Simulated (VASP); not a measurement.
# Be2C (Fm-3m) in VASP: dielectric tensor with r2SCAN

Aim: the dielectric tensor of Be2C with r2SCAN.

Everything below comes from runs of VASP 6.6.1. Logs are shortened: lines on timing, memory, paths and dates and some standing lists are left out, and cuts for length are marked.

## Step 1: The cell of the first run

It takes space group Fm-3m (No. 225, cubic). The conventional cell has a = 4.321 Å, b = 4.321 Å, c = 4.321 Å, α = 90.00°, β = 90.00°, γ = 90.00°. C (site symmetry m-3m) has 8 Be at 1.87 Å within 2.5 Å. Be (site symmetry -43m) has 4 C at 1.87 Å and 6 Be at 2.16 Å within 2.5 Å.

## Step 2: Dielectric tensor, r2SCAN

The input, INCAR:

```
SYSTEM = Be2C
PREC     = Accurate       ! precision mode
ENCUT    = 580            ! plane-wave cutoff, eV
EDIFF    = 1E-8           ! SCF threshold, eV
ISMEAR   = 0              ! smearing method
SIGMA    = 0.01           ! smearing width, eV
LREAL    = .FALSE.        ! projectors in reciprocal space
LASPH    = .TRUE.         ! aspherical terms in the spheres
NELM     = 120            ! most SCF steps
ALGO     = Normal         ! electronic algorithm
ISIF     = 2              ! what is computed and relaxed
LWAVE    = .FALSE.        ! write WAVECAR
LCHARG   = .FALSE.        ! write CHGCAR
METAGGA  = R2SCAN         ! meta-GGA
LMIXTAU  = .TRUE.       
LCALCEPS = .TRUE.       
GGA_COMPAT= .FALSE.
```

The input, KPOINTS:

```
Automatic mesh
0
G
  8 8 8
  0 0 0
```

The input, POSCAR:

```
Be2C
1.0
    0.0000000000      2.1604856287      2.1604856287
    2.1604856287      0.0000000000      2.1604856287
    2.1604856287      2.1604856287      0.0000000000
C Be
1 2
Direct
    0.0000000000      0.0000000000      0.0000000000
    0.2500000000      0.2500000000      0.2500000000
    0.7500000000      0.7500000000      0.7500000000
```

Potentials or basis: VASP PAW PBE potentials, release 64 (C, Be).

On the command line:

```console
> cat potpaw_PBE.64/C/POTCAR potpaw_PBE.64/Be/POTCAR > POTCAR
> mpirun -np 1 vasp_std > vasp.out
```

OUTCAR:

```text
SYSTEM = Be2C
   PREC = Accurate
   ENCUT = 580
   EDIFF = 1E-8
   ISMEAR = 0
   LREAL = .FALSE.
   LASPH = .TRUE.
   NELM = 120
   ISIF = 2
   METAGGA = R2SCAN

 ion  position               nearest neighbor table
   1  0.000  0.000  0.000-   3 1.87   3 1.87   3 1.87   2 1.87   3 1.87   2 1.87   2 1.87   2 1.87

   2  0.250  0.250  0.250-   1 1.87   1 1.87   1 1.87   1 1.87   3 2.16   3 2.16   3 2.16   3 2.16
                             3 2.16   3 2.16
   3  0.750  0.750  0.750-   1 1.87   1 1.87   1 1.87   1 1.87   2 2.16   2 2.16   2 2.16   2 2.16
                             2 2.16   2 2.16

  LATTYP: Found a face centered cubic cell.
 ALAT       =     4.3209712574

  Lattice vectors:

 A1 = (   0.0000000000,   2.1604856287,   2.1604856287)
 A2 = (   2.1604856287,   0.0000000000,   2.1604856287)
 A3 = (   2.1604856287,   2.1604856287,   0.0000000000)

Analysis of symmetry for initial positions (statically):
=====================================================================
 Subroutine PRICEL returns:
 Original cell was already a primitive cell.

 Routine SETGRP: Setting up the symmetry group for a
 face centered cubic supercell.

 Subroutine GETGRP returns: Found 48 space group operations
 (whereof 48 operations were pure point group operations)
 out of a pool of 48 trial point group operations.

The static configuration has the point symmetry O_h .

Analysis of symmetry for dynamics (positions and initial velocities):
=====================================================================
 Subroutine PRICEL returns:
 Original cell was already a primitive cell.

 Routine SETGRP: Setting up the symmetry group for a
 face centered cubic supercell.

 Subroutine GETGRP returns: Found 48 space group operations
 (whereof 48 operations were pure point group operations)
 out of a pool of 48 trial point group operations.

The dynamic configuration has the point symmetry O_h .

 Subroutine INISYM returns: Found 48 space group operations
 (whereof 48 operations are pure point group operations),
 and found     1 'primitive' translations

----------------------------------------------------------------------------------------

                                     Primitive cell

  volume of cell :      20.1690

  direct lattice vectors                    reciprocal lattice vectors
     0.000000000  2.160485629  2.160485629    -0.231429450  0.231429450  0.231429450
     2.160485629  0.000000000  2.160485629     0.231429450 -0.231429450  0.231429450
     2.160485629  2.160485629  0.000000000     0.231429450  0.231429450 -0.231429450

  length of vectors
     3.055388077  3.055388077  3.055388077     0.400847565  0.400847565  0.400847565

  position of ions in fractional coordinates (direct lattice)
     0.000000000  0.000000000  0.000000000
     0.250000000  0.250000000  0.250000000
     0.750000000  0.750000000  0.750000000

  ion indices of the primitive-cell ions
   primitive index   ion index
                 1           1
                 2           2
                 3           3

----------------------------------------------------------------------------------------

 KPOINTS: Automatic mesh

Automatic generation of k-mesh.
 Grid dimensions read from file:
 generate k-points for:    8    8    8

 Generating k-lattice:

  Cartesian coordinates                     Fractional coordinates (reciprocal lattice)
    -0.028928681  0.028928681  0.028928681     0.125000000  0.000000000  0.000000000
     0.028928681 -0.028928681  0.028928681     0.000000000  0.125000000  0.000000000
     0.028928681  0.028928681 -0.028928681     0.000000000  0.000000000  0.125000000

  Length of vectors
     0.050105946  0.050105946  0.050105946

  Shift w.r.t. Gamma in fractional coordinates (k-lattice)
     0.000000000  0.000000000  0.000000000

 Subroutine IBZKPT returns following result:
 ===========================================

 Found     29 irreducible k-points:

 Following reciprocal coordinates:
            Coordinates               Weight
[... 39 lines left out ...]
   LSORBIT =      F    spin-orbit coupling
   LASPH  =      T    aspherical Exc in radial PAW
   ENCUT  =  580.0 eV  42.63 Ry    6.53 a.u.   6.00  6.00  6.00*2*pi/ulx,y,z
   NELM   =    120;   NELMIN=  2; NELMDL= -5     # of ELM steps
   EDIFF  = 0.1E-07   stopping-criterion for ELM
   LREAL  =      F    real-space projection
   EDIFFG = 0.1E-06   stopping-criterion for IOM
   NSW    =      0    number of steps for IOM
   IBRION =     -1    ionic relax: 0-MD 1-quasi-New 2-CG
   NFREE  =      0    steps in history (QN), initial steepest desc. (CG)
   ISIF   =      2    stress and relaxation
   ISYM   =      2    0-nonsym 1-usesym 2-fastsym
   POTIM  = 0.5000    time-step for ionic-motion
   TEBEG  =    0.0;   TEEND  =   0.0 temperature during run
   PSTRESS=    0.0 pullay stress
   NELECT =       8.0000    total number of electrons
   NUPDOWN=      -1.0000    fix difference up-down
   EMIN   =  10.00;   EMAX   =-10.00  energy-range for DOS
   EFERMI =   0.00;   METHOD = LEGACY
   ISMEAR =     0;   SIGMA  =   0.01  broadening in eV -4-tet -1-fermi 0-gaus
   EFERMI_NEDOS =   21; number of points for ismear=-14 and -15
   IALGO  =     38    algorithm
   IMIX   =      4    mixing-type and parameters
     AMIX     =   0.40;   BMIX     =  1.00
     AMIX_MAG =   1.60;   BMIX_MAG =  1.00
  volume/ion in A,a.u.               =       6.72        45.37
  Fermi-wavevector in a.u.,A,eV,Ry     =   1.202846  2.273050 19.685441  1.446839
  Thomas-Fermi vector in A             =   2.338616
   LORBIT       =      0    0 simple, 1 ext, 2 COOP (PROOUT), +10 PAW based schemes
   METAGGA = R2SCAN    functional components
   LHFCALC =     F    Hartree Fock is set to
   AEXX    =    0.0000 exact exchange contribution
   IVDW    =     0    specifies the selected vdW correction
   LEPSILON=     F    determine dielectric tensor
   LRPA    =     F    only Hartree local field effects (RPA)
   LRPA       =     F
 non-spin polarized calculation
 Gauss-broadening in eV      SIGMA  =   0.01
  energy-cutoff  :      580.00
  volume of cell :       20.17
 maximum number of plane-waves:       652
   NGX = 11   NGY = 11   NGZ = 11

 Total electronic dipole moment: p[elc]=(    -0.00000     0.00000     0.00000 ) |e| Angst

 number of electron       8.0000000 magnetization

 Free energy of the ion-electron system (eV)
  ---------------------------------------------------
  ext. energy  EPLUGINS =         0.00000000
  ---------------------------------------------------
  free energy    TOTEN  =       -19.47196265 eV

  energy without entropy =      -19.47196265  energy(sigma->0) =      -19.47196265

 E-fermi :   7.8229     XC(G=0): -12.0471

 val. band max:        7.7709940862   @ k =   0.0000   0.0000   0.0000
 cond. band min:   10000.0000000000   @ k =   0.0000   0.0000   0.0000
 fundamental gap:   9992.2290059138
 Fermi energy:         7.8229289231

 k-point     1 :       0.0000    0.0000    0.0000
  band No.  band energies     occupation
      1      -8.2090      2.00000
      2       7.7709      2.00000
      3       7.7710      2.00000
      4       7.7710      2.00000
      5   10000.0000      0.00000
      6   10000.0000      0.00000
      7   10000.0000      0.00000
      8   10000.0000      0.00000
[... 243 lines left out ...]
 k-point    24 :      -0.3750    0.2500    0.1250
  band No.  band energies     occupation
      1      -4.7616      2.00000
      2      -0.6163      2.00000
      3       3.4467      2.00000
      4       4.2492      2.00000
      5   10000.0000      0.00000
      6   10000.0000      0.00000
      7   10000.0000      0.00000
      8   10000.0000      0.00000

 [... further k-points ...]

------------------------ aborting loop because EDIFF is reached ----------------------------------------

            Ionic dipole moment: p[ion]=(     0.00000     0.00000     0.00000 ) |e| Angst

 Total electronic dipole moment: p[elc]=(     0.00000     0.00000     0.00626 ) |e| Angst

 MACROSCOPIC STATIC DIELECTRIC TENSOR (including local field effects)
 ------------------------------------------------------
           6.614234    -0.000000    -0.000000
          -0.000000     6.614234    -0.000000
           0.000000    -0.000000     6.614234
 ------------------------------------------------------

 PIEZOELECTRIC TENSOR (including local field effects) (e Angst)
          XX          YY          ZZ          XY          YZ          ZX
  --------------------------------------------------------------------------------
  x     0.00000     0.00000     0.00000     0.00000     0.00000     0.00000
  y     0.00000     0.00000     0.00000     0.00000     0.00000     0.00000
  z     0.00000     0.00000     0.00000     0.00000     0.00000     0.00000

 PIEZOELECTRIC TENSOR (including local field effects) (C/m^2)
          XX          YY          ZZ          XY          YZ          ZX
  --------------------------------------------------------------------------------
  x     0.00000     0.00000     0.00000     0.00000     0.00000     0.00000
  y     0.00000     0.00000     0.00000     0.00000     0.00000     0.00000
  z     0.00000     0.00000     0.00000     0.00000     0.00000     0.00000

 BORN EFFECTIVE CHARGES (including local field effects) (in |e|, cummulative output)
 ---------------------------------------------------------------------------------
 ion    1
    1    -3.14371     0.00000    -0.00000
    2    -0.00000    -3.14371     0.00000
    3     0.00000    -0.00000    -3.14371
 ion    2
    1     1.57186     0.00000     0.00000
    2     0.00000     1.57186     0.00000
    3    -0.00000    -0.00000     1.57186
 ion    3
    1     1.57186     0.00000     0.00000
    2    -0.00000     1.57186    -0.00000
    3     0.00000    -0.00000     1.57186

  FORCE on cell =-STRESS in cart. coord.  units (eV):
  Direction    XX          YY          ZZ          XY          YZ          ZX
  --------------------------------------------------------------------------------------
  -------------------------------------------------------------------------------------
  Total        0.1096642      0.1096642      0.1096642      0.0000000      0.0000000      0.0000000
  in kB        8.7114689      8.7114689      8.7114689      0.0000000      0.0000000      0.0000000
  external PRESSURE =       8.7114689 kB  Pullay stress =       0.0000000 kB

 VOLUME and BASIS-vectors are now :
 -----------------------------------------------------------------------------
  energy-cutoff  :      580.00
  volume of cell :       20.17
      direct lattice vectors                 reciprocal lattice vectors
     0.000000000  2.160485629  2.160485629    -0.231429450  0.231429450  0.231429450
     2.160485629  0.000000000  2.160485629     0.231429450 -0.231429450  0.231429450
     2.160485629  2.160485629  0.000000000     0.231429450  0.231429450 -0.231429450

 POSITION                                       TOTAL-FORCE (eV/Angst)
 -----------------------------------------------------------------------------------
      0.00000      0.00000      0.00000         0.000000     -0.000000     -0.000000
      1.08024      1.08024      1.08024        -0.000000     -0.000000      0.000000
      3.24073      3.24073      3.24073         0.000000      0.000000     -0.000000
 -----------------------------------------------------------------------------------
    total drift:                               -0.000000     -0.000000      0.000000

  FREE ENERGIE OF THE ION-ELECTRON SYSTEM (eV)
  ---------------------------------------------------
  free  energy   TOTEN  =       -19.4719626462 eV

  energy  without entropy=      -19.4719626462  energy(sigma->0) =      -19.47196265
```

Wall time 18 min (1 thread of Intel Xeon 8259CL, shared host); peak memory 0.26 GiB.

Results:

```
Band gap on the k mesh                  : 1.53 eV (least direct gap 4.63 eV)
Electronic dielectric tensor (diagonal) : 6.61
Born charges (mean of the diagonal)     : C -3.14; Be +1.57 e
```

Levels at points of the mesh, in eV from the valence-band top:
| k point | band 1 | band 2 | band 3 | band 4 | band 5 | band 6 | band 7 | band 8 |
| --- | --- | --- | --- | --- | --- | --- | --- | --- |
| (0.00, 0.00, 0.00) | -15.98 | 0.00 | 0.00 | 0.00 | 4.63 | 4.63 | 4.63 | 7.46 |
| (0.50, 0.00, 0.00) | -13.01 | -9.11 | -1.91 | -1.91 | 5.54 | 5.54 | 7.62 | 10.83 |
| (0.50, 0.50, 0.00) | -12.19 | -7.15 | -4.93 | -4.93 | 1.53 | 6.21 | 14.46 | 14.46 |

Electronic dielectric tensor:
```
6.61 0.00 0.00
0.00 6.61 0.00
0.00 0.00 6.61
```

Born effective charge tensors (e):
atom 1, C
```
-3.14  0.00  0.00
 0.00 -3.14  0.00
 0.00  0.00 -3.14
```
atom 2, Be
```
1.57 0.00 0.00
0.00 1.57 0.00
0.00 0.00 1.57
```
atom 3, Be
```
1.57 0.00 0.00
0.00 1.57 0.00
0.00 0.00 1.57
```

Dipole moments of the cell (e·Å, modulo the quantum; the electronic one includes what the last applied field induces): ionic 0.000, 0.000, 0.000; electronic 0.000, 0.000, 0.006

Caveat: the PAW data sets were made with another functional, which shifts forces and pressure a little.

Where the log of VASP gives a gap of about 10000 eV, its empty bands hold a placeholder energy. The results here don't use that gap.

Follow-up:

The output of the VASP run above holds a warning:

```
One or more components of EFIELD_PEAD are too large for comfort. In
all probability, you are too near to the onset of Zener tunneling.
Possible SOLUTIONS:
) Choose a smaller electric field.
) Use a less dense grid of k-points.
```

The finite field is too strong for this gap and k mesh. Near the onset of Zener tunnelling the polarised state is no longer stable, and the response needn't be linear. A weaker field also needs a tight EDIFF, as the signal shrinks with it.

So the calculation was run again with this line in the INCAR, and nothing else changed:

```
EFIELD_PEAD = 0.002 0.002 0.002
```

The warning no longer appears.

|  | first run | second run |
| --- | --- | --- |
| electronic dielectric constant, mean of the diagonal | 6.61 | 6.75 |
| largest Born charge in size, mean of the diagonal (e) | 3.14 | 3.26 |

With the change the largest Born charge rises by 0.12 e and the dielectric constant rises by 0.14 (2.1 %). The weaker field's signal is nearer the noise of the electronic convergence, so the difference is a guide to the uncertainty rather than a correction.

Both runs used VASP 6.6.1, the later one in a build with local bug fixes that don't change this comparison. The second took 215 s on one core of an Intel Xeon 6975P-C, on a shared host.
